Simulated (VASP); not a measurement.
Set up this calculation in VASP 6.6.1, as the native input.

```yaml
Task: G0W0 quasiparticle levels
Functional: PBE
Potentials_or_basis: VASP PAW PBE potentials, release 64 (Hf_sv_GW, O_GW)
Cutoff: 500 eV
k_mesh: 4 × 4 × 4
Occupations: gaussian, width 0.01 eV
Spin: no spin polarisation
Dipole_correction: no
GW_scheme: G0W0
GW_iterations: 1
Cutoff_of_the_response_function: 100
Frequency_points: 48
Empty_bands: 30
Further_INCAR_settings: ALGO = EVGW0; EDIFF = 1e-08; NBANDS = 42
```

HfO2:

```
Hf O
1.0
     0.00000    2.52918    2.52918
     2.52918    0.00000    2.52918
     2.52918    2.52918    0.00000
Hf O
1 2
Direct
  0.00000 0.00000 0.00000
  0.25000 0.25000 0.25000
  0.75000 0.75000 0.75000
```

These files were run (other wordings do the same):

POSCAR

```
HfO2
1.0
    0.0000000000      2.5291823190      2.5291823190
    2.5291823190      0.0000000000      2.5291823190
    2.5291823190      2.5291823190      0.0000000000
Hf O
1 2
Direct
    0.0000000000      0.0000000000      0.0000000000
    0.2500000000      0.2500000000      0.2500000000
    0.7500000000      0.7500000000      0.7500000000
```

INCAR.step1

```
SYSTEM = HfO2
PREC     = Accurate       ! precision mode
ENCUT    = 500            ! plane-wave cutoff, eV
EDIFF    = 1E-8           ! SCF threshold, eV
ISMEAR   = 0              ! smearing method
SIGMA    = 0.01           ! smearing width, eV
LREAL    = .False.        ! projectors in reciprocal space
LASPH    = .True.         ! aspherical terms in the spheres
NELM     = 100            ! most SCF steps
ALGO     = Normal         ! electronic algorithm
LWAVE    = .True.         ! write WAVECAR
LCHARG   = .False.        ! write CHGCAR
GGA      = PE             ! functional
```

INCAR.step2

```
SYSTEM = HfO2
PREC     = Accurate       ! precision mode
ENCUT    = 500            ! plane-wave cutoff, eV
EDIFF    = 1E-8           ! SCF threshold, eV
ISMEAR   = 0              ! smearing method
SIGMA    = 0.01           ! smearing width, eV
LREAL    = .False.        ! projectors in reciprocal space
LASPH    = .True.         ! aspherical terms in the spheres
NELM     = 1              ! most SCF steps
ALGO     = Exact          ! electronic algorithm
LWAVE    = .True.         ! write WAVECAR
LCHARG   = .False.        ! write CHGCAR
GGA      = PE             ! functional
NBANDS   = 42             ! bands
LOPTICS  = .True.         ! frequency-dependent dielectric function
ISTART   = 1
```

INCAR.step3

```
SYSTEM = HfO2
PREC     = Accurate       ! precision mode
ENCUT    = 500            ! plane-wave cutoff, eV
EDIFF    = 1E-8           ! SCF threshold, eV
ISMEAR   = 0              ! smearing method
SIGMA    = 0.01           ! smearing width, eV
LREAL    = .False.        ! projectors in reciprocal space
LASPH    = .True.         ! aspherical terms in the spheres
ALGO     = EVGW0          ! electronic algorithm
LWAVE    = .False.        ! write WAVECAR
LCHARG   = .False.        ! write CHGCAR
GGA      = PE             ! functional
NELMGW   = 1            
NBANDS   = 42             ! bands
ENCUTGW  = 100.0          ! cutoff of the response function
NOMEGA   = 48             ! frequency points
PRECFOCK = Fast         
ISTART   = 1            
NBANDSGW = 20
```

KPOINTS

```
regular mesh
0
Gamma
  4 4 4
  0 0 0
```

Potentials or basis: VASP PAW PBE potentials, release 64 (Hf_sv_GW, O_GW).

The run is started by

```bash
$ cat potpaw_PBE.64/Hf_sv_GW/POTCAR potpaw_PBE.64/O_GW/POTCAR > POTCAR
$ cp INCAR.step1 INCAR
$ mpirun -np 1 vasp_std > vasp.out
$ cp INCAR.step2 INCAR
$ mpirun -np 1 vasp_std > vasp.out
$ cp INCAR.step3 INCAR
$ mpirun -np 1 vasp_std > vasp.out
```

Results of the run:

The band gap on the k mesh, mean-field level is 3.81 eV, direct and the quasiparticle gap is 5.13 eV. The least direct quasiparticle gap is 5.13 eV.

Caveat: the k points lie up to 0.54 Å⁻¹ apart; screening cutoff and mesh are small and nothing is extrapolated, so the quasiparticle values aren't converged; spin-orbit coupling is left out, which moves the levels of the heavy elements.

It took 100 s on 1 thread of Intel Xeon 8259CL, with other jobs on the host, peak memory 0.28 GiB.

Refining the calculation:

There is a fault in the input of the VASP run above. The frequency grid, with NOMEGA = 48 and OMEGAMAX left to VASP, is too coarse. By default VASP stretches the grid to reach the deepest valence level, and Hf_sv_GW holds deep semicore states, so few points are left for the transitions near the gap.

So the calculation was run again with these lines in the INCAR, and nothing else changed:

```
NOMEGA = 96
OMEGAMAX = 30
```

A third run, with NOMEGA = 192, tests whether that is enough.

|  | first run | second run | third run |
| --- | --- | --- | --- |
| quasiparticle gap (eV) | 5.13 | 5.04 | 5.04 |

The coarse grid made the gap 0.09 eV too wide. Refining further doesn't move it, so about 5.04 eV is the value to keep from these settings. The k mesh, the bands and the response cutoff are unchanged, so this says nothing about their convergence.

All runs used VASP 6.6.1, the later ones in a build with local bug fixes that don't change this comparison. The second took 50 s on one core of an Intel Xeon 6975P-C, on a shared host.
